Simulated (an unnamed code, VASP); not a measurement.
## SiTe2 in two plane-wave programs

One calculation is typed for both programs; each brings its own data sets. How far apart do they land? The cell is taken from a series of runs on this material, whose earlier steps may have relaxed, scaled, displaced or heated it; both programs get it as it stands.

Calculated with the unnamed code; plane waves, with VASP 6.6.1 beside it; PBEsol.

### 1. Starting point

The cell holds 3 atoms: 1 Si and 2 Te. Cell: a = 3.740 Å, b = 3.852 Å, c = 30.424 Å, α = 90.0°, β = 90.0°, γ = 119.0°. Vacuum lies along c.

Structure file:

```cif
data_structure
_symmetry_space_group_name_H-M 'P 1'
_symmetry_Int_Tables_number 1
_cell_length_a 3.7396
_cell_length_b 3.8523
_cell_length_c 30.4240
_cell_angle_alpha 90.000
_cell_angle_beta 90.000
_cell_angle_gamma 119.037
_cell_volume 383.21
loop_
_atom_site_label
_atom_site_type_symbol
_atom_site_fract_x
_atom_site_fract_y
_atom_site_fract_z
_atom_site_occupancy
Si1 Si 0.00000 0.00000 0.32869 1
Te2 Te 0.33108 0.66216 0.38120 1
Te3 Te 0.66892 0.33784 0.27618 1
```

### 2. VASP: zone-centre phonons, PBEsol

Second derivatives magnify differences that forces hide, and they need a tight electronic threshold.

Lines of VASP's logs that name or quote its potential files are left out.

Input file INCAR:

```
SYSTEM = SiTe2
PREC = Accurate
ENCUT = 500
EDIFF = 1E-08
NELM = 120
ISMEAR = 1
SIGMA = 0.2
LREAL = .FALSE.
ALGO = Normal
GGA = PS
NBANDS = 14
LORBIT = 11
LWAVE = .FALSE.
LCHARG = .FALSE.
ISIF = 2
LDIPOL = .TRUE.
IDIPOL = 3
DIPOL = 0.5 0.5 0.329
LVHAR = .TRUE.
IBRION = 8
LASPH = .TRUE.
GGA_COMPAT = .FALSE.
NELMDL = -8
KPAR = 2
```

Input file POSCAR:

```
SiTe2
1.0
    3.7396058904      0.0000000000      0.0000000000
   -1.8698029452      3.3681374493      0.0000000000
    0.0000000000      0.0000000000     30.4240000000
Si Te
1 2
Direct
    0.0000000000      0.0000000000      0.3286878780
    0.3310789006      0.6621578012      0.3812006782
    0.6689210994      0.3378421988      0.2761750778
```

Input file KPOINTS:

```
Automatic mesh
0
Gamma
15 15 1
0 0 0
```

The projector-augmented-wave data sets are Si and Te (PBE family, release 64).

The run is started by

```
mpirun -np 2 vasp_std
```

Numbers of over 12 decimals in the logs are rounded to 6 here.

Log:

```text
[banner, memory and clock lines left out]
running    2 mpi-ranks, on    1 nodes
 distrk:  each k-point on    1 cores,    2 groups
 distr:  one band on    1 cores,    1 groups

 POSCAR found type information on POSCAR SiTe
 POSCAR found :  2 types and       3 ions
|                                                                             |
|               ----> ADVICE to this user running VASP <----                  |
|                                                                             |
|     You enforced a specific xc type in the INCAR file but a different       |
|     [... a line on the potential file left out ...]
|     I HOPE YOU KNOW WHAT YOU ARE DOING!                                     |
|                                                                             |

 LDA part: xc-table for (Slater+PW92), standard interpolation
 POSCAR, INCAR and KPOINTS ok, starting setup
 FFT: planning ... GRIDC
 FFT: planning ... GRID_SOFT
 FFT: planning ... GRID
 WAVECAR not read
 entering main loop
       N       E                     dE             d eps       ncg     rms          rms(c)
DAV:   1     0.103485244855E+03    0.10349E+03   -0.42081E+03  1792   0.727E+02
DAV:   2    -0.246732226356E+01   -0.10595E+03   -0.99064E+02  3090   0.123E+02
DAV:   3    -0.124318456655E+02   -0.99645E+01   -0.97671E+01  2408   0.476E+01
DAV:   4    -0.127283469503E+02   -0.29650E+00   -0.29543E+00  2396   0.102E+01
DAV:   5    -0.127397677549E+02   -0.11421E-01   -0.11419E-01  2910   0.216E+00
DAV:   6    -0.127399010066E+02   -0.13325E-03   -0.13325E-03  2624   0.200E-01
DAV:   7    -0.127399055473E+02   -0.45407E-05   -0.45408E-05  2946   0.334E-02
DAV:   8    -0.127399056437E+02   -0.96394E-07   -0.96429E-07  2698   0.375E-03    0.897E+00
DAV:   9    -0.126635195748E+02    0.76386E-01   -0.54931E-02  2434   0.153E+00    0.496E+00
DAV:  10    -0.126341699341E+02    0.29350E-01   -0.60998E-02  2422   0.140E+00    0.405E-01
DAV:  11    -0.126339928131E+02    0.17712E-03   -0.64445E-03  2362   0.498E-01    0.302E-01
DAV:  12    -0.126338999759E+02    0.92837E-04   -0.64528E-04  2842   0.152E-01    0.151E-01
DAV:  13    -0.126336660865E+02    0.23389E-03   -0.49610E-04  2380   0.125E-01    0.130E-01
DAV:  14    -0.126337473352E+02   -0.81249E-04   -0.57189E-05  2218   0.468E-02    0.367E-02
[...]
DAV:  23    -0.126340318132E+02   -0.22191E-05   -0.58384E-08  2308   0.717E-04    0.304E-04
DAV:  24    -0.126340332752E+02   -0.14620E-05   -0.14657E-08  2212   0.382E-04    0.310E-04
DAV:  25    -0.126340337822E+02   -0.50699E-06   -0.17236E-09  1916   0.163E-04    0.249E-04
DAV:  26    -0.126340342506E+02   -0.46842E-06   -0.47522E-09  1822   0.204E-04    0.111E-04
DAV:  27    -0.126340343433E+02   -0.92769E-07    0.30564E-10  1826   0.716E-05    0.464E-05
DAV:  28    -0.126340343792E+02   -0.35858E-07    0.56397E-10  1562   0.411E-05    0.263E-05
DAV:  29    -0.126340343898E+02   -0.10587E-07    0.72683E-10  1724   0.244E-05    0.101E-05
DAV:  30    -0.126340343915E+02   -0.17152E-08    0.76955E-10  1598   0.113E-05
   1 F= -.12634034E+02 E0= -.12634238E+02  d E =0.610582E-03
 Linear response reoptimize wavefunctions to high precision
DAV:   1    -0.126340343920E+02   -0.52762E-09    0.77138E-10  1694   0.609E-06
DAV:   2    -0.126340343921E+02   -0.20464E-10    0.77201E-10  1742   0.321E-06
 Linear response DOF=           6
 Linear response progress:
  Degree of freedom:   1/  6
       N       E                     dE             d eps       ncg     rms          rms(c)
RMM:   1    -0.187767050378E-01   -0.18777E-01    0.13503E-02  4357   0.836E-01
RMM:   2    -0.163777986151E-01    0.23989E-02   -0.14094E-03  2880   0.212E-01    0.945E-02
RMM:   3    -0.164003519578E-01   -0.22553E-04   -0.65013E-05  2900   0.509E-02    0.535E-02
RMM:   4    -0.164531615075E-01   -0.52810E-04   -0.22370E-05  2895   0.258E-02    0.513E-03
RMM:   5    -0.164455358586E-01    0.76256E-05   -0.10958E-06  3108   0.662E-03    0.218E-03
RMM:   6    -0.164379352407E-01    0.76006E-05   -0.17097E-07  3126   0.211E-03    0.764E-04
RMM:   7    -0.164386090830E-01   -0.67384E-06   -0.14080E-08  3118   0.746E-04    0.257E-04
RMM:   8    -0.164392025787E-01   -0.59350E-06   -0.25947E-09  3195   0.213E-04    0.536E-05
RMM:   9    -0.164392864965E-01   -0.83918E-07   -0.22704E-09  3012   0.113E-04    0.335E-05
RMM:  10    -0.164392814055E-01    0.50910E-08   -0.24608E-09  3297   0.304E-05    0.415E-06
 first order change of Fermi-energy  -0.24588E-03
 force on displaced ion       1 direction 1 :  -4.227   0.000   0.000
 Linear response progress:
  Degree of freedom:   2/  6
       N       E                     dE             d eps       ncg     rms          rms(c)
RMM:   1    -0.193717579711E-01   -0.19372E-01    0.13124E-02  4442   0.850E-01
RMM:   2    -0.166316091761E-01    0.27401E-02   -0.15136E-03  2905   0.219E-01    0.976E-02
RMM:   3    -0.166498635720E-01   -0.18254E-04   -0.89182E-05  3046   0.548E-02    0.557E-02
RMM:   4    -0.166968668044E-01   -0.47003E-04   -0.30659E-05  3048   0.261E-02    0.156E-02
RMM:   5    -0.166974884143E-01   -0.62161E-06   -0.73662E-06  3073   0.111E-02    0.383E-03
RMM:   6    -0.166866728072E-01    0.10816E-04   -0.66951E-07  3179   0.423E-03    0.985E-04
RMM:   7    -0.166856914847E-01    0.98132E-06   -0.28071E-08  3188   0.111E-03    0.517E-04
[...]
RMM:   4    -0.270991249758E-01    0.10204E-02   -0.52770E-04  2968   0.868E-02    0.607E-02
RMM:   5    -0.270966162368E-01    0.25087E-05   -0.97565E-05  3051   0.443E-02    0.214E-02
RMM:   6    -0.271151014958E-01   -0.18485E-04   -0.29909E-06  3165   0.103E-02    0.173E-02
[... 3 lines left out ...]
RMM:  10    -0.271830071342E-01   -0.45318E-05   -0.13487E-07  3386   0.117E-03    0.870E-04
RMM:  11    -0.271879624796E-01   -0.49553E-05   -0.25870E-07  3266   0.128E-03    0.419E-04
RMM:  12    -0.271878723942E-01    0.90085E-07   -0.79353E-08  3401   0.431E-04    0.208E-04
RMM:  13    -0.271877489652E-01    0.12343E-06   -0.20139E-07  3369   0.456E-04    0.646E-05
RMM:  14    -0.271876879021E-01    0.61063E-07   -0.39063E-07  3527   0.274E-04    0.314E-05
RMM:  15    -0.271873315808E-01    0.35632E-06   -0.29900E-07  3528   0.226E-04    0.268E-05
RMM:  16    -0.271866805704E-01    0.65101E-06   -0.25157E-07  3547   0.145E-04    0.198E-05
RMM:  17    -0.271865225518E-01    0.15802E-06   -0.16819E-07  3500   0.478E-05    0.130E-05
RMM:  18    -0.271863419032E-01    0.18065E-06   -0.60146E-08  3423   0.252E-05    0.202E-06
RMM:  19    -0.271863224565E-01    0.19447E-07   -0.39092E-08  3082   0.689E-06    0.162E-06
RMM:  20    -0.271863134795E-01    0.89771E-08   -0.50721E-09  2938   0.502E-06    0.165E-06
 first order change of Fermi-energy   0.24641E-01
 force on displaced ion       1 direction 3 :   0.000  -0.428  -4.906
 Linear response progress:
  Degree of freedom:   4/  6
       N       E                     dE             d eps       ncg     rms          rms(c)
RMM:   1    -0.410197261724E-01   -0.41020E-01    0.35402E-02  7618   0.104E+00
RMM:   2    -0.406621442286E-01    0.35758E-03   -0.20938E-03  5114   0.282E-01    0.717E-02
RMM:   3    -0.407233925763E-01   -0.61248E-04   -0.13352E-04  5124   0.691E-02    0.512E-02
RMM:   4    -0.407955209029E-01   -0.72128E-04   -0.20882E-05  5289   0.282E-02    0.151E-02
RMM:   5    -0.408224605802E-01   -0.26940E-04   -0.13696E-06  5473   0.916E-03    0.363E-03
RMM:   6    -0.408172421371E-01    0.52184E-05   -0.98296E-08  5540   0.268E-03    0.556E-04
RMM:   7    -0.408163631001E-01    0.87904E-06    0.12416E-08  5780   0.778E-04    0.279E-04
RMM:   8    -0.408165627717E-01   -0.19967E-06    0.41581E-09  5661   0.288E-04    0.112E-04
RMM:   9    -0.408169250036E-01   -0.36223E-06    0.16793E-09  5759   0.151E-04    0.258E-05
RMM:  10    -0.408168981914E-01    0.26812E-07    0.53469E-09  5866   0.548E-05    0.915E-06
RMM:  11    -0.408169061564E-01   -0.79650E-08    0.31218E-10  5646   0.224E-05    0.577E-06
 first order change of Fermi-energy  -0.83316E-04
 force on displaced ion       2 direction 1 :  -2.376   0.006  -0.004
 Linear response progress:
  Degree of freedom:   5/  6
       N       E                     dE             d eps       ncg     rms          rms(c)
RMM:   1    -0.421585586573E-01   -0.42159E-01    0.36738E-02  4352   0.106E+00
RMM:   2    -0.416188033708E-01    0.53976E-03   -0.21392E-03  2926   0.285E-01    0.714E-02
RMM:   3    -0.416746706573E-01   -0.55867E-04   -0.13934E-04  2952   0.709E-02    0.513E-02
RMM:   4    -0.417344587857E-01   -0.59788E-04   -0.23313E-05  3043   0.282E-02    0.176E-02
RMM:   5    -0.417667709450E-01   -0.32312E-04   -0.53237E-06  3099   0.119E-02    0.471E-03
RMM:   6    -0.417615263719E-01    0.52446E-05   -0.12307E-06  3067   0.445E-03    0.243E-03
RMM:   7    -0.417583260495E-01    0.32003E-05   -0.11808E-07  3193   0.154E-03    0.532E-04
RMM:   8    -0.417579074139E-01    0.41864E-06   -0.10260E-08  3257   0.457E-04    0.242E-04
RMM:   9    -0.417581919606E-01   -0.28455E-06   -0.39993E-09  3203   0.206E-04    0.420E-05
RMM:  10    -0.417581911789E-01    0.78173E-09   -0.29613E-09  3301   0.774E-05    0.212E-05
 first order change of Fermi-energy  -0.94498E-01
 force on displaced ion       2 direction 2 :   0.000  -2.541  -0.016
 Linear response progress:
  Degree of freedom:   6/  6
       N       E                     dE             d eps       ncg     rms          rms(c)
RMM:   1    -0.862380304663E-01   -0.86238E-01    0.10026E-01  5164   0.139E+00
RMM:   2    -0.758303499277E-01    0.10408E-01   -0.63841E-03  3177   0.503E-01    0.194E-01
RMM:   3    -0.731058071083E-01    0.27245E-02   -0.66880E-03  3556   0.262E-01    0.148E-01
RMM:   4    -0.717773438740E-01    0.13285E-02   -0.63568E-04  2952   0.104E-01    0.595E-02
RMM:   5    -0.717560492955E-01    0.21295E-04   -0.12817E-04  3089   0.469E-02    0.233E-02
RMM:   6    -0.718291094289E-01   -0.73060E-04   -0.78777E-06  3211   0.140E-02    0.154E-02
RMM:   7    -0.719490437750E-01   -0.11993E-03   -0.76311E-06  3344   0.116E-02    0.304E-03
RMM:   8    -0.719575822643E-01   -0.85385E-05   -0.51968E-07  3270   0.312E-03    0.201E-03
RMM:   9    -0.720193023465E-01   -0.61720E-04   -0.16973E-06  3226   0.453E-03    0.815E-04
RMM:  10    -0.720359548156E-01   -0.16652E-04   -0.28495E-07  3309   0.172E-03    0.561E-04
RMM:  11    -0.720547871686E-01   -0.18832E-04   -0.89348E-07  3307   0.253E-03    0.294E-04
RMM:  12    -0.720546948822E-01    0.92286E-07    0.13593E-07  3397   0.497E-04    0.253E-04
RMM:  13    -0.720562647136E-01   -0.15698E-05   -0.10767E-07  3463   0.108E-03    0.182E-04
RMM:  14    -0.720560208086E-01    0.24391E-06    0.14725E-07  3529   0.496E-04    0.879E-05
[...]
RMM:  19    -0.720526416294E-01    0.13788E-06   -0.20317E-08  3373   0.249E-05    0.444E-06
RMM:  20    -0.720526263738E-01    0.15256E-07   -0.19923E-08  3260   0.117E-05    0.294E-06
RMM:  21    -0.720526889703E-01   -0.62597E-07   -0.85573E-10  3128   0.816E-06    0.108E-06
RMM:  22    -0.720527333986E-01   -0.44428E-07   -0.47431E-09  2993   0.414E-06    0.116E-06
RMM:  23    -0.720528088646E-01   -0.75466E-07   -0.12513E-09  2998   0.390E-06    0.892E-07
RMM:  24    -0.720528209386E-01   -0.12074E-07   -0.43976E-10  2517   0.256E-06    0.411E-07
RMM:  25    -0.720528423889E-01   -0.21450E-07    0.10061E-10  2582   0.237E-06    0.154E-07
RMM:  26    -0.720528473971E-01   -0.50082E-08    0.45909E-10  2120   0.189E-06    0.904E-08
 first order change of Fermi-energy   0.10693E+01
 force on displaced ion       2 direction 3 :  -0.000  -0.009  -9.943
 Linear response finished
```

OUTCAR, selected parts (step 2):

```text
ion  position               nearest neighbor table
   1  0.000  0.000  0.329-   3 2.71   3 2.71   2 2.71   2 2.71   3 2.74   2 2.74
   2  0.331  0.662  0.381-   1 2.71   1 2.71   1 2.74
   3  0.669  0.338  0.276-   1 2.71   1 2.71   1 2.74

  LATTYP: Found a base centered orthorhombic cell.
 ALAT       =     3.7396058904
 B/A-ratio  =     1.8013328399
 C/A-ratio  =     8.1356166643

 Subroutine GETGRP returns: Found  4 space group operations
 (whereof  2 operations were pure point group operations)

The static configuration has the point symmetry C_1h.
 The point group associated with its full space group is C_2h.

 Found     64 irreducible k-points:

   k-points           NKPTS =     64   k-points in BZ     NKDIM =     64   number of bands    NBANDS=     14

   dimension x,y,z NGX =    28 NGY =   28 NGZ =  224
   dimension x,y,z NGXF=    56 NGYF=   56 NGZF=  448

   ENCUT  =  500.0 eV  36.75 Ry    6.06 a.u.   6.82  7.02 55.47*2*pi/ulx,y,z

   NELECT =      16.0000    total number of electrons

 k-points in reciprocal lattice and weights: Automatic mesh
   0.00000000  0.00000000  0.00000000       0.004
   0.06666667  0.00000000  0.00000000       0.018
   0.13333333 -0.00000000  0.00000000       0.018
   0.20000000 -0.00000000  0.00000000       0.018
   0.26666667 -0.00000000  0.00000000       0.018
   0.33333333 -0.00000000  0.00000000       0.018
   0.40000000 -0.00000000  0.00000000       0.018
   0.46666667 -0.00000000  0.00000000       0.018
   0.00000000  0.06666667  0.00000000       0.009
[...]
0.00000000  0.46666667  0.00000000       0.009
   0.06666667  0.46666667  0.00000000       0.009

 dipolmoment           0.000000      0.000000     -0.000000 electrons x Angstroem

 average (electrostatic) potential at core
       1 -92.4259       2 -96.5772       3 -96.5772

  Total       -1.1706992     -1.4201536      0.1001508      0.0000000     -0.0049300      0.0000000
  in kB       -4.8946761     -5.9376410      0.4187292      0.0000000     -0.0206123      0.0000000
  external PRESSURE =      -3.4711960 kB  Pullay stress =       0.0000000 kB

  energy-cutoff  :      500.00
  volume of cell :      383.21
      direct lattice vectors                 reciprocal lattice vectors
     3.739605890  0.000000000  0.000000000     0.267407858  0.148449999  0.000000000
    -1.869802945  3.368137449  0.000000000     0.000000000  0.296899997  0.000000000
     0.000000000  0.000000000 30.424000000     0.000000000  0.000000000  0.032868788

 POSITION                                       TOTAL-FORCE (eV/Angst)
 -----------------------------------------------------------------------------------
      0.00000      0.00000     10.00000         0.000000      0.000000      0.000000
     -0.00000      2.23024     11.59765         0.000000     -0.001737      0.032537
      1.86980      1.13790      8.40235        -0.000000      0.001737     -0.032537
 -----------------------------------------------------------------------------------
    total drift:                                0.000000     -0.000001     -0.000011

 Eigenvectors and eigenvalues of the dynamical matrix
 ----------------------------------------------------

   1 f  =    8.314096 THz    52.239007 2PiTHz  277.328400 cm-1    34.384324 meV
             X         Y         Z           dx          dy          dz
      0.000000  0.000000 10.000000     0.000000    0.111453    0.805595
     -0.000000  2.230238 11.597649    -0.000000   -0.026621   -0.410596
      1.869803  1.137899  8.402351    -0.000000   -0.026621   -0.410596

   2 f  =    6.389844 THz    40.148575 2PiTHz  213.142261 cm-1    26.426260 meV
             X         Y         Z           dx          dy          dz
      0.000000  0.000000 10.000000    -0.949107   -0.000000    0.000000
     -0.000000  2.230238 11.597649     0.222707    0.000000    0.000000
      1.869803  1.137899  8.402351     0.222707    0.000000   -0.000000

   3 f  =    5.849570 THz    36.753932 2PiTHz  195.120653 cm-1    24.191867 meV
             X         Y         Z           dx          dy          dz
      0.000000  0.000000 10.000000    -0.000000    0.942239   -0.078276
     -0.000000  2.230238 11.597649     0.000000   -0.220797    0.065409
      1.869803  1.137899  8.402351    -0.000000   -0.220797    0.065409

   4 f  =    4.360205 THz    27.395975 2PiTHz  145.440777 cm-1    18.032350 meV
             X         Y         Z           dx          dy          dz
      0.000000  0.000000 10.000000     0.000000    0.000000   -0.000000
     -0.000000  2.230238 11.597649    -0.000000   -0.022893    0.706736
      1.869803  1.137899  8.402351     0.000000    0.022893   -0.706736

   5 f  =    2.507667 THz    15.756134 2PiTHz   83.646757 cm-1    10.370871 meV
             X         Y         Z           dx          dy          dz
      0.000000  0.000000 10.000000     0.000000    0.000000   -0.000000
     -0.000000  2.230238 11.597649    -0.000000   -0.706736   -0.022893
      1.869803  1.137899  8.402351     0.000000    0.706736    0.022893

   6 f  =    2.247545 THz    14.121743 2PiTHz   74.970039 cm-1     9.295096 meV
             X         Y         Z           dx          dy          dz
      0.000000  0.000000 10.000000     0.000000    0.000000   -0.000000
     -0.000000  2.230238 11.597649     0.707107   -0.000000   -0.000000
      1.869803  1.137899  8.402351    -0.707107    0.000000   -0.000000

   7 f/i=    0.000602 THz     0.003782 2PiTHz    0.020077 cm-1     0.002489 meV
             X         Y         Z           dx          dy          dz
      0.000000  0.000000 10.000000     0.314955   -0.000000    0.000000
     -0.000000  2.230238 11.597649     0.671120   -0.000000    0.000000
      1.869803  1.137899  8.402351     0.671120   -0.000000    0.000000

   8 f/i=    0.000988 THz     0.006209 2PiTHz    0.032963 cm-1     0.004087 meV
             X         Y         Z           dx          dy          dz
      0.000000  0.000000 10.000000     0.000000    0.314706   -0.000698
     -0.000000  2.230238 11.597649     0.000000    0.671176   -0.001489
      1.869803  1.137899  8.402351     0.000000    0.671176   -0.001489

   9 f/i=    2.625057 THz    16.493717 2PiTHz   87.562465 cm-1    10.856357 meV
             X         Y         Z           dx          dy          dz
      0.000000  0.000000 10.000000     0.000000    0.026925   -0.587273
     -0.000000  2.230238 11.597649     0.000000   -0.007886   -0.571953
      1.869803  1.137899  8.402351     0.000000   -0.007886   -0.571953

 ELASTIC MODULI CONTR FROM IONIC RELAXATION (kBar)
 Direction    XX          YY          ZZ          XY          YZ          ZX
 --------------------------------------------------------------------------------
 XX         -20.1428    -12.5653    -55.0451      0.0000     14.3810     -0.0000
 YY         -12.5653    -20.5979    -61.5165      0.0000     -7.3614     -0.0000
 ZZ         -55.0451    -61.5165   -208.3167      0.0000      4.5101     -0.0000
 XY           0.0000      0.0000      0.0000     -4.1489      0.0000     17.0592
 YZ          14.3810     -7.3614      4.5101      0.0000    -31.1732     -0.0000
 ZX          -0.0000     -0.0000     -0.0000     17.0592     -0.0000    -70.1428
 --------------------------------------------------------------------------------

 vacuum level on the upper side and lower side of the slab         2.405         2.405
```

Energies printed during the response cycles are not total energies of the cell. The PAW data sets were made with PBE, which is usual practice but a small mismatch for other functionals.

### Going back: the dipole correction in a response run

The input of VASP's phonon run in step 2 combines linear response (IBRION = 8) with the dipole correction (LDIPOL). VASP doesn't warn of that, but in this version the combination can spoil the modes that move atoms along the normal. The modes show it: a free slab can be moved in any direction at no cost, so three of them must be zero, yet only two lie within 10 cm⁻¹ of zero.

The rerun leaves the dipole correction out. Changes to INCAR:

```diff
-LDIPOL = .TRUE.
-IDIPOL = 3
-DIPOL = 0.5 0.5 0.329
-LVHAR = .TRUE.
-KPAR = 2
+KPAR = 8
```

KPAR shares the k points among the ranks. Before and after:

| run | LDIPOL |
| --- | --- |
| first run | on |
| rerun | off |
| finite displacements | on |

The modes in cm⁻¹, with imaginary ones negative and each column sorted, so that a row need not be the same vibration throughout:

| no. | first run | rerun | finite displacements |
| --- | --- | --- | --- |
| 1 | -87.6 | -0.2 | 0.0 |
| 2 | 0.0 | 0.0 | 0.0 |
| 3 | 0.0 | 0.0 | 0.0 |
| 4 | 75.0 | 75.0 | 73.6 |
| 5 | 83.6 | 83.6 | 83.5 |
| 6 | 145.4 | 145.4 | 145.4 |
| 7 | 195.1 | 195.3 | 195.3 |
| 8 | 213.1 | 213.1 | 213.1 |
| 9 | 277.3 | 305.7 | 305.9 |

Finite displacements (IBRION = 6) are an independent check, and do work with the dipole correction. Row by row, the rerun and that check differ by at most 1.4 cm⁻¹. The first run was on 2 MPI ranks of AMD EPYC 7R43 (Zen 3), shared host. The new runs used another build of VASP 6.6.1, on 8 MPI ranks of AMD EPYC (Zen 3) in a virtual machine, shared host.

Row by row, the first run and the rerun differ most at no. 1 (-87.6 against -0.2 cm⁻¹) and no. 9 (277.3 against 305.7 cm⁻¹). These values supersede the first ones. Other numbers and conclusions above still rest on the first settings, and may be off too.

[end of part 1 of 2]

[Lines on the potential files, build, host, timing and source positions are cut from VASP's logs without a mark.]

[Logs are printed without paths, hosts, clocks, repeated set-up lines and the standing remarks that a program may print on its own settings, such as how far it seeks lower states.]

[Hosts, paths, dates, database ids (printed as entryN), source tags and the programs' standing remarks are cut or masked in the printed files.]

[VASP runs that did not converge can be left out without a line of their own.]
